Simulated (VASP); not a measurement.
# LaPr: structure and properties in VASP

Aim: relax LaPr, then compute properties on the relaxed cell. The steps: rough relaxation of the start cell, relaxing cell and atoms (RPBE + D3), second relaxation, density, ELF and potential (RPBE + D3), band structure (RPBE + D3), total and projected DOS (RPBE + D3) and zone-centre phonons (RPBE + D3). The cell is invented: it takes the structure of a Materials Project entry for YSc (space group 187 there), with all of its atoms replaced by other elements, volume scaled by an estimate. It may not be a known or stable phase.

Main program and level: VASP 6.6.1; RPBE with D3, spin-polarised from a ferromagnetic start (one magnetic atom a cell); plane waves and PAW (Pr, La), in the first sound run; inputs show where later runs differ.

This is a report of a sequence of runs, with most program output left out.

The structure was built from a prototype and need not be the compound's stable phase.

### Step 1. The starting structure

Before any relaxation, the start is as follows. It takes space group P-6m2 (No. 187, hexagonal). Conventional cell: a = 3.874 Å, b = 3.874 Å, c = 5.947 Å, α = 90.00°, β = 90.00°, γ = 120.00°. Pr has 6 La at 3.72 Å and 6 Pr at 3.87 Å nearest. La has 6 Pr at 3.72 Å and 6 La at 3.87 Å nearest. It derives from YSc. It takes the structure of a Materials Project entry for YSc (space group 187 there), with all of its atoms replaced by other elements, volume scaled by an estimate. Farther neighbours are not listed.

As a file:

```xyz
2
Lattice="3.8740 0.0000 0.0000 -1.9370 3.3550 0.0000 0.0000 0.0000 5.9473" Properties=species:S:1:pos:R:3 pbc="T T T"
Pr    0.0000    0.0000    0.0000
La    0.0000    2.2366    2.9736
```

### Step 2. Rough relaxation of the start cell

The start is only an estimate, so a cheap relaxation brings it near a minimum before any careful run. RPBE by itself binds more weakly than PBE and expands cells. A dispersion term adds the long-range attraction that semilocal functionals lack. D3 makes the C6 coefficients depend on coordination; zero damping switches the term off at short range.

The input, INCAR:

```
SYSTEM = LaPr
PREC = Normal
ENCUT = 440
EDIFF = 1E-05
NELM = 60
ISMEAR = 1
SIGMA = 0.2
LREAL = .FALSE.
ALGO = Fast
GGA = RP
IVDW = 11
NBANDS = 19
ISPIN = 2
MAGMOM = 2 0
LMAXMIX = 6
LORBIT = 11
LWAVE = .FALSE.
LCHARG = .FALSE.
IBRION = 2
NSW = 40
ISIF = 3
EDIFFG = -0.04
```

The input, POSCAR:

```
LaPr
1.0
    3.8739820000      0.0000000000      0.0000000000
   -1.9369910000      3.3549670000      0.0000000000
    0.0000000000      0.0000000000      5.9472900000
Pr La
1 1
Direct
    0.0000000000      0.0000000000      0.0000000000
    0.3333333300      0.6666666700      0.5000000000
```

The input, KPOINTS:

```
Automatic mesh
0
Gamma
5 5 3
0 0 0
```

The projector-augmented-wave data sets are Pr and La (PBE family, release 64).

Run with:

```sh
mpirun -np 1 vasp_std
```

Run time: 5.7 min. Hardware: 1 MPI rank of Intel Xeon 6975P-C (Granite Rapids), shared host; peak memory 0.18 GiB.

The magnetic state follows from one typed start and may not be the lowest. The k-mesh is coarse for a metal. Without U or exact exchange f electrons of an open shell on Pr come out too delocalised, which can shrink the cell and pin f bands at the Fermi level. In some ionic steps the electronic loop met its limit (NELM), so the energies of those steps, and differences from them, are uncertain. LASPH is off, so gradient terms of the non-spherical density inside the spheres are left out; for open d or f shells this can shift gaps and moments. This relaxation is a rough one on cheap settings, only to bring the start near its minimum. The PAW data sets were made with PBE, which is usual practice but a small mismatch for other functionals. After so large a change of volume the plane waves of the start cell no longer fit, so the final stress carries a basis-set error. Dispersion corrections of this kind ignore metallic screening and tend to overbind metals. The run keeps the 12 symmetry operations of its start, so it cannot find a distortion of lower symmetry.

The steps of the relaxation:

| step | energy less that of the first step (eV) | largest force (eV/Å) | pressure (GPa) | volume (Å³) |
| --- | --- | --- | --- | --- |
| 1 | 0.0000 | 0.0000 | -5.07 | 77.30 |
| 2 | -3.0883 | 0.0000 | 17.46 | 64.41 |
| 3 | -1.2484 | 0.0000 | -64.19 | 73.81 |
| 4 | -3.8434 | 0.0000 | 337.30 | 66.15 |
| 5 | -0.4362 | 0.0000 | 21.64 | 72.43 |
| 6 | -2.9991 | 0.0000 | -0.07 | 72.77 |
| 7 | -3.1165 | 0.0000 | -0.65 | 72.69 |
| 8 | -3.1193 | 0.0000 | -1.07 | 72.56 |
| 9 | -3.1278 | 0.0000 | -0.92 | 71.98 |
| 10 | -3.1445 | 0.0000 | -0.38 | 70.22 |
| 11 | -3.1465 | 0.0000 | -0.15 | 69.62 |
| 12 | -3.1466 | 0.0000 | -0.42 | 69.71 |
| 13 | -3.1484 | 0.0000 | 1.87 | 68.46 |
| 14 | -3.1471 | 0.0000 | -2.17 | 69.47 |
| 15 | -3.1482 | 0.0000 | -0.18 | 68.92 |
| 16 | -3.1484 | 0.0000 | -0.28 | 68.89 |
| 17 | -3.1486 | 0.0000 | -0.17 | 68.67 |
| 18 | -3.1487 | 0.0000 | 0.30 | 68.57 |
| 19 | -3.1488 | 0.0000 | -0.60 | 68.64 |
| 20 | -3.1488 | 0.0000 | 0.01 | 68.59 |

| conventional cell, symmetrised | before | after | change |
| --- | --- | --- | --- |
| a (Å) | 3.874 | 3.650 | -5.8 % |
| b (Å) | 3.874 | 3.650 | -5.8 % |
| c (Å) | 5.947 | 5.945 | -0.0 % |
| volume (Å³/atom) | 38.65 | 34.30 | -11.3 % |

Final coordinates:

```xyz
2
Lattice="3.6500 0.0000 0.0000 -1.8250 3.1610 0.0000 0.0000 0.0000 5.9453" Properties=species:S:1:pos:R:3 pbc="T T T"
Pr    0.0000    0.0000    0.0000
La    0.0000    2.1073    2.9727
```

This step gave:

| Item | Value |
| --- | --- |
| electrons | 24 |
| bands | 19 |
| irreducible k-points | 10 |
| symmetry operations | 12 |
| free energy (TOTEN) | -10.23 eV |
| energy at zero smearing | -10.22 eV |
| Fermi energy | 7.493 eV |
| pressure | 0.01014 GPa |
| moment of the cell, from the last line of the log | 3.506 μB |
| metallic, judged on the points sampled | yes |
| SCF cycles over all ionic steps | 733 |

Spin moment in the PAW sphere by atom:

| atom | spin moment in the PAW sphere (μB) |
| --- | --- |
| Pr1 | 2.34 |
| La2 | 0.18 |

It ends with forces that vanish by symmetry and a pressure of 0.01 GPa.

### Step 3. Relaxing cell and atoms (RPBE + D3)

Properties are meant for the cell that this level of theory prefers, so cell and atoms are relaxed first (ISIF = 3) until forces and stress are small; EDIFFG sets the threshold.

The input, INCAR:

```
SYSTEM = LaPr
PREC = Accurate
ENCUT = 440
EDIFF = 1E-06
NELM = 100
ISMEAR = 1
SIGMA = 0.2
LREAL = .FALSE.
ALGO = Normal
GGA = RP
IVDW = 11
NBANDS = 19
ISPIN = 2
MAGMOM = 2 0
LMAXMIX = 6
LORBIT = 11
LWAVE = .FALSE.
LCHARG = .FALSE.
IBRION = 2
NSW = 60
ISIF = 3
EDIFFG = -0.01
```

The input, POSCAR:

```
LaPr
1.0
    3.6499939838      0.0000000000      0.0000000000
   -1.8249969919      3.1609876591      0.0000000000
    0.0000000000      0.0000000000      5.9453330642
Pr La
1 1
Direct
    0.0000000000      0.0000000000      0.0000000000
    0.3333333300      0.6666666700      0.5000000000
```

The input, KPOINTS:

```
Automatic mesh
0
Gamma
7 7 4
0 0 0
```

Run with:

```sh
mpirun -np 1 vasp_std
```

The job ended after 9.4 min (1 MPI rank; peak memory 0.29 GiB).

The cell holds one magnetic atom, so no antiferromagnetic order fits into it.

The steps of the relaxation (22 of 25):

| step | energy less that of the first step (eV) | largest force (eV/Å) | pressure (GPa) | volume (Å³) |
| --- | --- | --- | --- | --- |
| 1 | 0.0000 | 0.0000 | -0.23 | 68.59 |
| 2 | -0.0006 | 0.0000 | -0.07 | 68.11 |
| 3 | -0.0007 | 0.0000 | -0.11 | 67.97 |
| 4 | -0.0009 | 0.0000 | 0.09 | 67.70 |
| 6 | -0.0008 | 0.0000 | 0.13 | 67.87 |
| 7 | -0.0008 | 0.0000 | 0.20 | 67.92 |
| 8 | -0.0008 | 0.0000 | 0.20 | 67.95 |
| 9 | -0.0004 | 0.0000 | -0.10 | 68.40 |
| 10 | -0.0006 | 0.0000 | -0.16 | 68.28 |
| 11 | -0.0007 | 0.0000 | -0.15 | 68.16 |
| 12 | -0.0007 | 0.0000 | -0.10 | 68.05 |
| 14 | -0.0008 | 0.0000 | -0.19 | 67.98 |
| 15 | -0.0008 | 0.0000 | -0.20 | 67.96 |
| 16 | -0.0008 | 0.0000 | -0.18 | 67.96 |
| 17 | -0.0008 | 0.0000 | -0.14 | 67.95 |
| 18 | -0.0008 | 0.0000 | -0.07 | 67.95 |
| 19 | -0.0008 | 0.0000 | -0.08 | 67.95 |
| 20 | -0.0008 | 0.0000 | -0.07 | 67.95 |
| 22 | -0.0008 | 0.0000 | -0.03 | 67.95 |
| 23 | -0.0008 | 0.0000 | -0.08 | 67.95 |
| 24 | -0.0009 | 0.0000 | -0.09 | 67.96 |
| 25 | -0.0010 | 0.0000 | 0.02 | 67.78 |

| conventional cell, symmetrised | before | after | change |
| --- | --- | --- | --- |
| a (Å) | 3.650 | 3.624 | -0.7 % |
| b (Å) | 3.650 | 3.624 | -0.7 % |
| c (Å) | 5.945 | 5.959 | +0.2 % |
| volume (Å³/atom) | 34.30 | 33.89 | -1.2 % |

The relaxed structure:

```cif
data_structure
_symmetry_space_group_name_H-M 'P 1'
_symmetry_Int_Tables_number 1
_cell_length_a 3.6242
_cell_length_b 3.6242
_cell_length_c 5.9587
_cell_angle_alpha 90.000
_cell_angle_beta 90.000
_cell_angle_gamma 120.000
_cell_volume 67.78
loop_
_atom_site_label
_atom_site_type_symbol
_atom_site_fract_x
_atom_site_fract_y
_atom_site_fract_z
_atom_site_occupancy
Pr1 Pr 0.00000 0.00000 0.00000 1
La2 La 0.33333 0.66667 0.50000 1
```

Numbers from this step:

| Item | Value |
| --- | --- |
| irreducible k-points | 24 |
| free energy (TOTEN) | -10.26 eV |
| energy at zero smearing | -10.25 eV |
| Fermi energy | 7.604 eV |
| pressure | 0.02023 GPa |
| moment of the cell, from the last line of the log | 3.089 μB |
| SCF cycles over all ionic steps | 269 |

Spin moment in the PAW sphere by atom:

| atom | spin moment in the PAW sphere (μB) |
| --- | --- |
| Pr1 | 2.26 |
| La2 | 0.07 |

It ends with forces that vanish by symmetry and a pressure of 0.02 GPa.

### Step 4. Second relaxation

The basis stayed that of the start cell while the cell moved. A rerun from the cell reached resets it; the error of the finite cutoff stays.

INCAR is that of step 3.

The input, POSCAR:

```
LaPr
1.0
    3.6241649335      0.0000000000      0.0000000000
   -1.8120824667      3.1386190423      0.0000000000
    0.0000000000      0.0000000000      5.9586727998
Pr La
1 1
Direct
    0.0000000000      0.0000000000      0.0000000000
    0.3333333300      0.6666666700      0.5000000000
```

KPOINTS is that of step 3.

Run with:

```sh
mpirun -np 1 vasp_std
```

Elapsed: 10 min, on 1 MPI rank; peak memory 0.27 GiB.

The steps of the relaxation (22 of 24):

| step | energy less that of the first step (eV) | largest force (eV/Å) | pressure (GPa) | volume (Å³) |
| --- | --- | --- | --- | --- |
| 1 | 0.0000 | 0.0000 | 0.36 | 67.78 |
| 2 | -0.0011 | 0.0000 | 0.07 | 68.53 |
| 3 | -0.0012 | 0.0000 | 0.21 | 68.70 |
| 4 | -0.0012 | 0.0000 | 0.13 | 69.05 |
| 5 | -0.0007 | 0.0000 | -0.24 | 69.74 |
| 6 | -0.0012 | 0.0000 | -0.07 | 69.29 |
| 8 | -0.0012 | 0.0000 | -0.07 | 69.13 |
| 9 | -0.0012 | 0.0000 | -0.16 | 69.09 |
| 10 | -0.0012 | 0.0000 | 0.08 | 68.70 |
| 11 | -0.0012 | 0.0000 | 0.18 | 68.95 |
| 12 | -0.0012 | 0.0000 | 0.11 | 69.01 |
| 13 | -0.0012 | 0.0000 | 0.24 | 69.05 |
| 14 | -0.0012 | 0.0000 | 0.16 | 69.07 |
| 15 | -0.0012 | 0.0000 | 0.11 | 69.08 |
| 16 | -0.0012 | 0.0000 | 0.03 | 69.08 |
| 17 | -0.0012 | 0.0000 | -0.02 | 69.08 |
| 19 | -0.0012 | 0.0000 | -0.01 | 69.07 |
| 20 | -0.0013 | 0.0000 | 0.05 | 69.02 |
| 21 | -0.0013 | 0.0000 | 0.05 | 69.03 |
| 22 | -0.0013 | 0.0000 | -0.02 | 69.05 |
| 23 | -0.0013 | 0.0000 | -0.01 | 69.04 |
| 24 | -0.0013 | 0.0000 | -0.01 | 69.03 |

| conventional cell, symmetrised | before | after | change |
| --- | --- | --- | --- |
| a (Å) | 3.624 | 3.651 | +0.7 % |
| b (Å) | 3.624 | 3.651 | +0.7 % |
| c (Å) | 5.959 | 5.981 | +0.4 % |
| volume (Å³/atom) | 33.89 | 34.52 | +1.8 % |

The relaxed structure:

```xyz
2
Lattice="3.6506 0.0000 0.0000 -1.8253 3.1615 0.0000 0.0000 0.0000 5.9811" Properties=species:S:1:pos:R:3 pbc="T T T"
Pr    0.0000    0.0000    0.0000
La    0.0000    2.1077    2.9905
```

Numbers from this step:

```
energy at zero smearing                           : -10.26 eV
Fermi energy                                      : 7.450 eV
pressure                                          : -0.009267 GPa
moment of the cell, from the last line of the log : 3.054 μB
SCF cycles over all ionic steps                   : 304
```

It ends with forces that vanish by symmetry and a pressure of -0.01 GPa.

### Step 5. Density, ELF and potential (RPBE + D3)

A single point on the relaxed cell gives a clean self-consistent state, with density, ELF and potential written out.

INCAR: that of step 4 with these lines changed.

```diff
@@ -17,6 +17,5 @@
 LWAVE = .FALSE.
-LCHARG = .FALSE.
-IBRION = 2
-NSW = 60
-ISIF = 3
-EDIFFG = -0.01
+LCHARG = .TRUE.
+ISIF = 2
+LELF = .TRUE.
+LVHAR = .TRUE.
```

The input, POSCAR:

```
LaPr
1.0
    3.6506315030      0.0000000000      0.0000000000
   -1.8253157515      3.1615397670      0.0000000000
    0.0000000000      0.0000000000      5.9810685028
Pr La
1 1
Direct
    0.0000000000      0.0000000000      0.0000000000
    0.3333333300      0.6666666700      0.5000000000
```

KPOINTS is that of step 4.

Run with:

```sh
mpirun -np 1 vasp_std
```

Run time: 68 s. Hardware: 1 MPI rank; peak memory 0.25 GiB.

With spin, VASP writes an ELF for each channel.

Numbers from this step:

| Property | Result |
| --- | --- |
| SCF cycles | 32 |
| Fermi energy | 7.45 eV |
| pressure | -0.05637 GPa |
| moment of the cell, from the last line of the log | 3.055 μB |

Valence electrons inside each PAW sphere by angular momentum. Sphere charges, by row:

| atom | s (e) | p (e) | d (e) | f (e) | tot (e) |
| --- | --- | --- | --- | --- | --- |
| Pr1 | 2 | 5.3 | 0.593 | 2.161 | 10.05 |
| La2 | 2.062 | 5.56 | 0.922 | 0.098 | 8.642 |

Spin density in the ac plane at fractional y = 0.000, with atoms of Pr within 0.2 Å of it.

Values in e/Å³, 22 rows by 14 columns, each cell a mean:
```
2.7 1.9 0.7 0.1 0.0 0.0 0.0 0.0 0.0 0.0 0.0 0.2 1.0 2.1
1.5 0.8 0.3 0.1 0.0 0.0 0.0 0.0 0.0 0.0 0.0 0.1 0.4 0.9
0.6 0.2 0.1 0.0 0.0 0.0 0.0 0.0 0.0 0.0 0.0 0.0 0.1 0.3
0.1 0.1 0.0 0.0 0.0 0.0 0.0 0.0 0.0 0.0 0.0 0.0 0.0 0.1
0.1 0.0 0.0 0.0 0.0 0.0 0.0 0.0 0.0 0.0 0.0 0.0 0.0 0.0
0.0 0.0 0.0 0.0 0.0 0.0 0.0 0.0 0.0 0.0 0.0 0.0 0.0 0.0
0.0 0.0 0.0 0.0 0.0 0.0 0.0 0.0 0.0 0.0 0.0 0.0 0.0 0.0
0.0 0.0 0.0 0.0 0.0 0.0 0.0 0.0 0.0 0.0 0.0 0.0 0.0 0.0
0.0 0.0 0.0 0.0 0.0 0.0 0.0 0.0 0.0 0.0 0.0 0.0 0.0 0.0
0.0 0.0 0.0 0.0 0.0 0.0 0.0 0.0 0.0 0.0 0.0 0.0 0.0 0.0
0.0 0.0 0.0 0.0 0.0 0.0 0.0 0.0 0.0 0.0 0.0 0.0 0.0 0.0
0.0 0.0 0.0 0.0 0.0 0.0 0.0 0.0 0.0 0.0 0.0 0.0 0.0 0.0
0.0 0.0 0.0 0.0 0.0 0.0 0.0 0.0 0.0 0.0 0.0 0.0 0.0 0.0
0.0 0.0 0.0 0.0 0.0 0.0 0.0 0.0 0.0 0.0 0.0 0.0 0.0 0.0
0.0 0.0 0.0 0.0 0.0 0.0 0.0 0.0 0.0 0.0 0.0 0.0 0.0 0.0
0.0 0.0 0.0 0.0 0.0 0.0 0.0 0.0 0.0 0.0 0.0 0.0 0.0 0.0
0.0 0.0 0.0 0.0 0.0 0.0 0.0 0.0 0.0 0.0 0.0 0.0 0.0 0.0
0.1 0.1 0.0 0.0 0.0 0.0 0.0 0.0 0.0 0.0 0.0 0.0 0.0 0.1
0.3 0.2 0.0 0.0 0.0 0.0 0.0 0.0 0.0 0.0 0.0 0.0 0.1 0.2
1.2 0.5 0.2 0.1 0.0 0.0 0.0 0.0 0.0 0.0 0.0 0.1 0.2 0.7
2.4 1.6 0.6 0.1 0.0 0.0 0.0 0.0 0.0 0.0 0.0 0.2 0.8 1.8
3.3 2.3 0.7 0.0 0.0 0.0 0.0 0.0 0.0 0.0 0.0 0.1 1.1 2.7
```
Columns run along a (3.7 Å), rows up along c (6.0 Å). Atoms in or near the plane, at fractional coordinates: Pr at (0.00, 0.00).

Valence density in the ac plane at fractional y = 0.000, with atoms of Pr within 0.2 Å of it. It is the smooth field of the valence electrons, not physical close to the nuclei.

Values in e/Å³, 22 rows by 14 columns, each cell a mean:
```
2.4 2.8 2.6 1.4 0.6 0.2 0.1 0.1 0.1 0.3 0.7 1.8 2.8 2.7
3.1 2.6 2.0 1.0 0.4 0.2 0.1 0.1 0.1 0.2 0.5 1.3 2.1 2.7
2.1 1.6 1.0 0.5 0.2 0.1 0.1 0.1 0.1 0.2 0.3 0.6 1.2 1.8
0.7 0.6 0.4 0.2 0.1 0.1 0.1 0.1 0.1 0.1 0.1 0.3 0.4 0.6
0.3 0.2 0.2 0.1 0.1 0.1 0.1 0.1 0.1 0.1 0.1 0.1 0.2 0.3
0.1 0.1 0.1 0.1 0.1 0.1 0.1 0.1 0.1 0.1 0.1 0.1 0.1 0.1
0.1 0.1 0.1 0.1 0.1 0.1 0.1 0.1 0.1 0.1 0.1 0.1 0.1 0.1
0.1 0.1 0.1 0.1 0.1 0.2 0.2 0.2 0.2 0.2 0.1 0.1 0.1 0.1
0.1 0.1 0.1 0.1 0.2 0.3 0.4 0.4 0.3 0.2 0.2 0.1 0.1 0.1
0.1 0.1 0.1 0.2 0.2 0.4 0.5 0.6 0.5 0.3 0.2 0.1 0.1 0.1
0.1 0.1 0.1 0.2 0.3 0.4 0.6 0.7 0.6 0.4 0.2 0.2 0.1 0.1
0.1 0.1 0.1 0.2 0.3 0.4 0.5 0.6 0.5 0.4 0.2 0.1 0.1 0.1
0.1 0.1 0.1 0.1 0.2 0.3 0.4 0.4 0.4 0.3 0.2 0.1 0.1 0.1
0.1 0.1 0.1 0.1 0.1 0.2 0.2 0.3 0.2 0.2 0.1 0.1 0.1 0.1
0.1 0.1 0.1 0.1 0.1 0.1 0.1 0.1 0.1 0.1 0.1 0.1 0.1 0.1
0.1 0.1 0.1 0.1 0.1 0.1 0.1 0.1 0.1 0.1 0.1 0.1 0.1 0.1
0.2 0.2 0.2 0.1 0.1 0.1 0.1 0.1 0.1 0.1 0.1 0.1 0.2 0.2
0.6 0.5 0.3 0.2 0.1 0.1 0.1 0.1 0.1 0.1 0.1 0.2 0.4 0.5
1.6 1.2 0.8 0.4 0.2 0.1 0.1 0.1 0.1 0.1 0.2 0.5 0.9 1.3
3.1 2.4 1.7 0.8 0.4 0.2 0.1 0.1 0.1 0.2 0.4 1.1 1.9 2.6
2.7 2.8 2.5 1.3 0.5 0.2 0.1 0.1 0.1 0.3 0.6 1.7 2.7 2.8
1.7 2.5 2.6 1.4 0.6 0.2 0.1 0.1 0.1 0.3 0.7 1.8 2.7 2.3
```
Columns run along a (3.7 Å), rows up along c (6.0 Å). Atoms in or near the plane, at fractional coordinates: Pr at (0.00, 0.00).

Electrostatic potential energy in the ac plane at fractional y = 0.000, with atoms of Pr within 0.2 Å of it. With pseudopotentials it is smooth inside the atoms' cores, unlike the true potential.

Ten even steps from '0' (-58 eV) to '9' (2 eV), each cell a mean:
```
00147899987310
11368999987531
34578999998754
77889999999887
88999999999998
99999999999999
99999999999999
99999998999999
99999888889999
99998877788999
99998777788999
99998877788999
99999887889999
99999988899999
99999999999999
99999999999999
99999999999999
77899999999887
55689999998765
12468999998532
00257899987410
00147899986300
```
Columns run along a (3.7 Å; values clipped at the 3rd and 97th percentile), rows up along c (6.0 Å). Atoms in or near the plane, at fractional coordinates: Pr at (0.00, 0.00).

In this run the pressure is -0.06 GPa, small enough to go on; single stress components reach 0.07 GPa.

### A check: too few bands and LASPH was left off

The log of the cell relaxation in step 2 has this warning:

```text
 -----------------------------------------------------------------------------
|                                                                             |
|               ----> ADVICE to this user running VASP <----                  |
|                                                                             |
|     Your highest band is occupied at some k-points! Unless you are          |
|     performing a calculation for an insulator or semiconductor, without     |
|     unoccupied bands, you have included TOO FEW BANDS!! Please increase     |
|     the parameter NBANDS in file INCAR to ensure that the highest band      |
|     is unoccupied at all k-points. It is always recommended to include      |
|     a few unoccupied bands to accelerate the convergence of                 |
|     molecular-dynamics runs (even for insulators or semiconductors),        |
|     since the presence of unoccupied bands improves wavefunction            |
|     prediction and helps to suppress 'band-crossings'.                      |
|                                                                             |
 -----------------------------------------------------------------------------
```

With 19 bands, the top one's occupation isn't zero at some k points. With no empty band above it, the run can't tell whether further states should be occupied. If they should, the Fermi level and all that follows from it are off.

The input of the same run doesn't set LASPH, which is off by default. Inside the PAW spheres, exchange and correlation then miss part of what the density's non-spherical shape contributes. That usually matters most for d and f shells, such as those of Pr and La, and VASP doesn't warn of it.

The rerun has more bands and turns LASPH on. Changes to INCAR:

```diff
-NBANDS = 19
+NBANDS = 40
+KPAR = 2
+LASPH = .TRUE.
```

KPAR shares the k points among the ranks. The runs of the test:

| run | bands | LASPH | volume (Å³/atom) | lattice constant a (Å) | lattice constant c (Å) | largest atomic moment (μB) | wall time |
| --- | --- | --- | --- | --- | --- | --- | --- |
| first run | 19 | off | 34.297 | 3.650 | 5.945 | 2.341 | 5.7 min |
| the same again | 19 | off | 34.544 | 3.676 | 5.903 | 2.253 | 4.6 min |
| test | 32 | on | 34.633 | 3.712 | 5.805 | 2.182 | 5 min |
| rerun | 40 | on | 34.748 | 3.707 | 5.840 | 2.133 | 4.9 min |

The warning on the bands is gone from the rerun's log. The first run was on 1 MPI rank of Intel Xeon 6975P-C (Granite Rapids), shared host. The new runs used another build of VASP 6.6.1, on 2 MPI ranks of AMD EPYC (Zen 4) in a virtual machine, shared host.

The same test was made on these other runs of the study (* still moving at the end of its series):

| run | quantity | first | rerun | wall time, on various hosts |
| --- | --- | --- | --- | --- |
| RPBE with D3 cell relaxation, 7×7×4 mesh, first cell vector 3.650 Å (step 3) | volume (Å³/atom) | 33.890 | 34.683* | 9.4 min (1 rank) → 5.6 min (2 ranks) |
|  | lattice constant a (Å) | 3.624 | 3.666* |  |
| RPBE with D3 cell relaxation, 7×7×4 mesh, first cell vector 3.624 Å (step 4) | volume (Å³/atom) | 34.516 | 34.683* | 10 min (1 rank) → 14 min (2 ranks) |
|  | lattice constant a (Å) | 3.651 | 3.665* |  |
| RPBE with D3 run, 7×7×4 mesh, first cell vector 3.651 Å (step 5) | pressure (GPa) | -0.06 | 0.19 | 68 s (1 rank) → 1.7 min (2 ranks) |

The volume goes from 34.297 to 34.748 Å³/atom (+1.3 %), the lattice constant a goes from 3.650 to 3.707 Å (+1.6 %) and the lattice constant c goes from 5.945 to 5.840 Å (-1.8 %). The rerun also ends with another magnetic moment than the first run. An open f shell has many self-consistent states close together, and a small change of settings can tip a run from one into another. So part of these changes can be a change of state, and no run here is shown to hold the lowest.

The new values don't simply replace the first ones:

- RPBE with D3 cell relaxation, 5×5×3 mesh, first cell vector 3.874 Å (step 2). The rerun ends 13 meV a cell below the test before it, so the two hold different electronic states, and their series shows no convergence.
- RPBE with D3 cell relaxation, 7×7×4 mesh, first cell vector 3.650 Å (step 3); RPBE with D3 cell relaxation, 7×7×4 mesh, first cell vector 3.624 Å (step 4). The rerun ends 15 meV a cell above the test before it, so the two hold different electronic states, and their series shows no convergence.
- RPBE with D3 run, 7×7×4 mesh, first cell vector 3.651 Å (step 5). The rerun ends 14 meV a cell above the test before it, so the two hold different electronic states, and their series shows no convergence.

(Continued in part 2 of 2.)

[Lines on the potential files, build, host, timing and source positions are cut from VASP's logs without a mark.]

[Logs are printed without paths, hosts, clocks, repeated set-up lines and the standing remarks that a program may print on its own settings, such as how far it seeks lower states.]

[Hosts, paths, dates, database ids (printed as entryN), source tags and the programs' standing remarks are cut or masked in the printed files.]

[In band tables of VASP the shares of atoms and orbitals are scaled to a sum of 1 inside the atoms' spheres.]
